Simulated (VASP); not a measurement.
# Si5Ge (P-6m2) in VASP: a series of runs, part 2 of 2

VASP 6.6.1. The steps go on from the part before.

## Step 3: Relaxation of cell and atoms, PBE

This run uses another cell than the first one, of 15.86 Å³/atom.

INCAR reads:

```
  PREC = Accurate
  ENCUT = 600
  EDIFF = 1E-7
  ISMEAR = 0
  SIGMA = 0.1
  LREAL = False
  LASPH = True
  NELM = 60
  ALGO = Normal
  ISIF = 3
  LWAVE = False
  LCHARG = False
  GGA = PE
  IBRION = 2
  NSW = 100
  EDIFFG = -0.01
```

KPOINTS reads:

```
regular mesh
0
Gamma
  18 18 4
```

POSCAR reads:

```
Si5Ge
1.0
    2.6705660479      0.0000000000      0.0000000000
   -1.3352830240      2.3127780400      0.0000000000
    0.0000000000      0.0000000000     15.4078093362
Si Ge
5 1
Direct
    0.3333333333      0.6666666667      0.8462184287
    0.3333333333      0.6666666667      0.1537815713
    0.6666666667      0.3333333333      0.0000000000
    0.6666666667      0.3333333333      0.3183994876
    0.6666666667      0.3333333333      0.6816005124
    0.3333333333      0.6666666667      0.5000000000
```

Potentials or basis: VASP PAW PBE potentials, release 64 (Si, Ge_d).

Started as:

```sh
$ cat potpaw_PBE.64/Si/POTCAR potpaw_PBE.64/Ge_d/POTCAR > POTCAR
$ mpirun -np 1 vasp_std > vasp.out
```

OUTCAR:

```text
PREC = Accurate
   ENCUT = 600
   EDIFF = 1E-7
   ISMEAR = 0
   LREAL = False
   LASPH = True
   NELM = 60
   ISIF = 3
   GGA = PE
   IBRION = 2
   NSW = 100
   EDIFFG = -0.01

 ion  position               nearest neighbor table
   1  0.333  0.667  0.846-   3 2.83   3 2.83   3 2.83   5 2.97   5 2.97   5 2.97
   2  0.333  0.667  0.154-   3 2.83   3 2.83   3 2.83   4 2.97   4 2.97   4 2.97
   3  0.667  0.333  0.000-   1 2.83   2 2.83   1 2.83   2 2.83   1 2.83   2 2.83
   4  0.667  0.333  0.318-   2 2.97   2 2.97   2 2.97
   5  0.667  0.333  0.682-   1 2.97   1 2.97   1 2.97
   6  0.333  0.667  0.500-

  LATTYP: Found a hexagonal cell.
 ALAT       =     2.6705660479
 C/A-ratio  =     5.7694919578

  Lattice vectors:

 A1 = (   2.6705660479,   0.0000000000,   0.0000000000)
 A2 = (  -1.3352830240,   2.3127780400,   0.0000000000)
 A3 = (   0.0000000000,   0.0000000000,  15.4078093362)

Analysis of symmetry for initial positions (statically):
=====================================================================
 Subroutine PRICEL returns:
 Original cell was already a primitive cell.

 Routine SETGRP: Setting up the symmetry group for a
 hexagonal supercell.

 Subroutine GETGRP returns: Found 12 space group operations
 (whereof 12 operations were pure point group operations)
 out of a pool of 24 trial point group operations.

The static configuration has the point symmetry D_3h.

Analysis of symmetry for dynamics (positions and initial velocities):
=====================================================================
 Subroutine PRICEL returns:
 Original cell was already a primitive cell.

 Routine SETGRP: Setting up the symmetry group for a
 hexagonal supercell.

 Subroutine GETGRP returns: Found 12 space group operations
 (whereof 12 operations were pure point group operations)
 out of a pool of 24 trial point group operations.

The dynamic configuration has the point symmetry D_3h.

 Subroutine INISYM returns: Found 12 space group operations
 (whereof 12 operations are pure point group operations),
 and found     1 'primitive' translations

----------------------------------------------------------------------------------------

                                     Primitive cell

  volume of cell :      95.1652

  direct lattice vectors                    reciprocal lattice vectors
     2.670566048  0.000000000  0.000000000     0.374452450  0.216190223  0.000000000
    -1.335283024  2.312778040  0.000000000     0.000000000  0.432380446  0.000000000
     0.000000000  0.000000000 15.407809336     0.000000000  0.000000000  0.064902153

  length of vectors
     2.670566048  2.670566048 15.407809336     0.432380446  0.432380446  0.064902153

  position of ions in fractional coordinates (direct lattice)
     0.333333333  0.666666667  0.846218429
     0.333333333  0.666666667  0.153781571
     0.666666667  0.333333333  0.000000000
     0.666666667  0.333333333  0.318399488
     0.666666667  0.333333333  0.681600512
     0.333333333  0.666666667  0.500000000

[... 92 lines left out ...]
   NUPDOWN=      -1.0000    fix difference up-down
   EMIN   =  10.00;   EMAX   =-10.00  energy-range for DOS
   EFERMI =   0.00;   METHOD = LEGACY
   ISMEAR =     0;   SIGMA  =   0.10  broadening in eV -4-tet -1-fermi 0-gaus
   EFERMI_NEDOS =   21; number of points for ismear=-14 and -15
   IALGO  =     38    algorithm
   IMIX   =      4    mixing-type and parameters
     AMIX     =   0.40;   BMIX     =  1.00
     AMIX_MAG =   1.60;   BMIX_MAG =  1.00
  volume/ion in A,a.u.               =      15.86       107.03
  Fermi-wavevector in a.u.,A,eV,Ry     =   1.161649  2.195199 18.360101  1.349429
  Thomas-Fermi vector in A             =   2.298219
   LORBIT       =      0    0 simple, 1 ext, 2 COOP (PROOUT), +10 PAW based schemes
   GGA     = PE    functional components
   LHFCALC =     F    Hartree Fock is set to
   AEXX    =    0.0000 exact exchange contribution
   IVDW    =     0    specifies the selected vdW correction
   LEPSILON=     F    determine dielectric tensor
   LRPA    =     F    only Hartree local field effects (RPA)
 conjugate gradient relaxation of ions
 non-spin polarized calculation
 Gauss-broadening in eV      SIGMA  =   0.10
  energy-cutoff  :      600.00
  volume of cell :       95.17
 maximum number of plane-waves:      3229
 NGX is ok and might be reduce to    24
   NGX = 11   NGY = 11   NGZ = 61

--------------------------------------- Ionic step        1  -------------------------------------------

 number of electron      34.0000008 magnetization

 Free energy of the ion-electron system (eV)
  ---------------------------------------------------
  ext. energy  EPLUGINS =         0.00000000
  ---------------------------------------------------
  free energy    TOTEN  =       -28.28103676 eV

  energy without entropy =      -28.27055538  energy(sigma->0) =      -28.27579607

------------------------ aborting loop because EDIFF is reached ----------------------------------------

  FORCE on cell =-STRESS in cart. coord.  units (eV):
  Direction    XX          YY          ZZ          XY          YZ          ZX
  --------------------------------------------------------------------------------------
  -------------------------------------------------------------------------------------
  Total        1.2872127      1.2872127     -4.1430996     -0.0000000     -0.0000000      0.0000000
  in kB       21.6711889     21.6711889    -69.7521799     -0.0000000     -0.0000000      0.0000000
  external PRESSURE =      -8.8032674 kB  Pullay stress =       0.0000000 kB
[... 67 lines left out ...]
--------------------------------------- Ionic step        3  -------------------------------------------

 number of electron      34.0000002 magnetization

------------------------ aborting loop EDIFF was not reached (unconverged)  ----------------------------

  FORCE on cell =-STRESS in cart. coord.  units (eV):
  Direction    XX          YY          ZZ          XY          YZ          ZX
  --------------------------------------------------------------------------------------
  -------------------------------------------------------------------------------------
  Total        0.8425635      0.8425635     -1.8959033     -0.0000000      0.0000000      0.0000000
  in kB       14.6271142     14.6271142    -32.9133576     -0.0000000      0.0000000      0.0000000
  external PRESSURE =      -1.2197097 kB  Pullay stress =       0.0000000 kB
[... 21 lines left out ...]
  FREE ENERGIE OF THE ION-ELECTRON SYSTEM (eV)
  ---------------------------------------------------
  free  energy   TOTEN  =       -28.5006530122 eV

  energy  without entropy=      -28.4904346827  energy(sigma->0) =      -28.49554385

[... ionic steps 4 to 11 ...]

--------------------------------------- Ionic step       12  -------------------------------------------

 number of electron      33.9999991 magnetization

------------------------ aborting loop because EDIFF is reached ----------------------------------------
[... 75 lines left out ...]
--------------------------------------- Ionic step       14  -------------------------------------------

 number of electron      33.9999990 magnetization

 Free energy of the ion-electron system (eV)
  ---------------------------------------------------
  ext. energy  EPLUGINS =         0.00000000
  ---------------------------------------------------
  free energy    TOTEN  =       -28.55071522 eV

  energy without entropy =      -28.54277460  energy(sigma->0) =      -28.54674491

 E-fermi :   9.3732     XC(G=0): -11.1694

 val. band max:        9.3699709625   @ k =   0.2778  -0.0000   0.0000
 cond. band min:       9.3988226879   @ k =   0.2778   0.1111   0.0000
 fundamental gap:      0.0288517254
 Fermi energy:         9.3732300668

 k-point     1 :       0.0000    0.0000    0.0000
  band No.  band energies     occupation
      1     -15.5711      2.00000
      2     -15.5411      2.00000
      3     -15.5411      2.00000
      4     -15.4353      2.00000
      5     -15.4353      2.00000
      6      -4.8727      2.00000
[... 565 lines left out ...]
     20      10.4308      0.00000
     21      10.6699      0.00000

 [... further k-points ...]

------------------------ aborting loop because EDIFF is reached ----------------------------------------

  FORCE on cell =-STRESS in cart. coord.  units (eV):
  Direction    XX          YY          ZZ          XY          YZ          ZX
  --------------------------------------------------------------------------------------
  -------------------------------------------------------------------------------------
  Total       -0.0228075     -0.0228075      0.0227970      0.0000000     -0.0000000     -0.0000000
  in kB       -0.3958522     -0.3958522      0.3956701      0.0000000     -0.0000000     -0.0000000
  external PRESSURE =      -0.1320114 kB  Pullay stress =       0.0000000 kB
[... 21 lines left out ...]
  FREE ENERGIE OF THE ION-ELECTRON SYSTEM (eV)
  ---------------------------------------------------
  free  energy   TOTEN  =       -28.5507152234 eV

  energy  without entropy=      -28.5427745982  energy(sigma->0) =      -28.54674491

 reached required accuracy - stopping structural energy minimisation
```

It took 88 min on 1 thread of Intel Xeon 8259CL, shared host; peak memory 0.47 GiB.

Results:

* Free energy: -28.5507 eV
* Relaxed volume: 15.39 Å³/atom
* Relaxed cell: a = 2.762 Å, b = 2.762 Å, c = 13.978 Å, α = 90.00°, β = 90.00°, γ = 120.00°
* Space group after relaxing (to 0.1 Å): P-6m2 (No. 187)
* Energy gained by relaxing: 44.9 meV/atom
* Ionic steps: 14
* Pressure after relaxing: 0.0 GPa
* Largest force after relaxing: 0.008 eV/Å

Forces in eV/Å, atoms in the order of the input:
```
Si   0.000  0.000 -0.006
Si   0.000  0.000  0.006
Si   0.000  0.000  0.000
Si   0.000  0.000  0.008
Si   0.000  0.000 -0.008
Ge   0.000  0.000  0.000
```

Step by step:
```
step  energy change (eV)  largest force (eV/Å)  pressure (GPa)  volume (Å³)
   1              0.0000                0.1626           -0.88        95.17
   2             -0.1253                0.1576           -0.66        93.91
   3             -0.2196                0.2138           -0.12        92.29
   4             -0.1599                0.1907            3.93        88.57
   5             -0.2232                0.2639            2.03        90.24
   6             -0.2531                0.2467            0.91        91.29
   7             -0.2531                0.2545            1.03        91.16
   8             -0.2626                0.1427           -0.42        92.75
   9             -0.2627                0.1524           -0.30        92.61
  10             -0.2687                0.0625           -0.24        92.53
  11             -0.2691                0.0347           -0.20        92.51
  12             -0.2696                0.0105            0.16        92.12
  13             -0.2696                0.0133            0.08        92.20
  14             -0.2697                0.0084           -0.01        92.31
```

Final structure:
```xyz
6
Lattice="2.7615 0.0000 0.0000 -1.3808 2.3915 0.0000 0.0000 0.0000 13.9776" Properties=species:S:1:pos:R:3 pbc="T T T"
Si    0.0000    1.5944   11.7666
Si    0.0000    1.5944    2.2110
Si    1.3808    0.7972   13.9776
Si    1.3808    0.7972    4.4106
Si    1.3808    0.7972    9.5671
Ge    0.0000    1.5944    6.9888
```

Caveat: the highest band isn't always empty, so the run may have too few bands.

Refining the calculation:

There is a warning in the output of one of the VASP runs behind these results (Si5Ge, PBE, 18×18×4 mesh):

```
Your highest band is occupied at some k-points! Unless you are
performing a calculation for an insulator or semiconductor, without
unoccupied bands, you have included TOO FEW BANDS!! Please increase
the parameter NBANDS in file INCAR to ensure that the highest band
is unoccupied at all k-points. It is always recommended to include
a few unoccupied bands to accelerate the convergence of
molecular-dynamics runs (even for insulators or semiconductors),
since the presence of unoccupied bands improves wavefunction
prediction and helps to suppress 'band-crossings'.
```

With 21 bands the highest one wasn't always empty. A run without an empty band can't tell whether further states should be occupied, and if they should, its results are off.

So the calculation was run again with this line in the INCAR, and nothing else changed:

```
NBANDS = 30
```

The warning no longer appears.

|  | first run | second run |
| --- | --- | --- |
| energy per atom, σ → 0 (eV) | -4.7578 | -4.7637 |
| relaxed volume per atom (Å³) | 15.39 | 15.36 |
| relaxed length of the first cell vector (Å) | 2.762 | 2.761 |
| relaxed length of the third cell vector (Å) | 13.978 | 13.960 |

With the change the energy per atom falls by 0.0059 eV. As far as this setting goes, the second run's values are the better ones. But the second run ends far from its input cell, whose plane waves it kept, so it should be relaxed again from there. The other settings and the input cell are as before, and weren't tested.

Both runs used VASP 6.6.1, the later one in a build with local bug fixes that don't change this comparison. The second took 41 min on one core of an Intel Xeon 6975P-C, on a shared host.
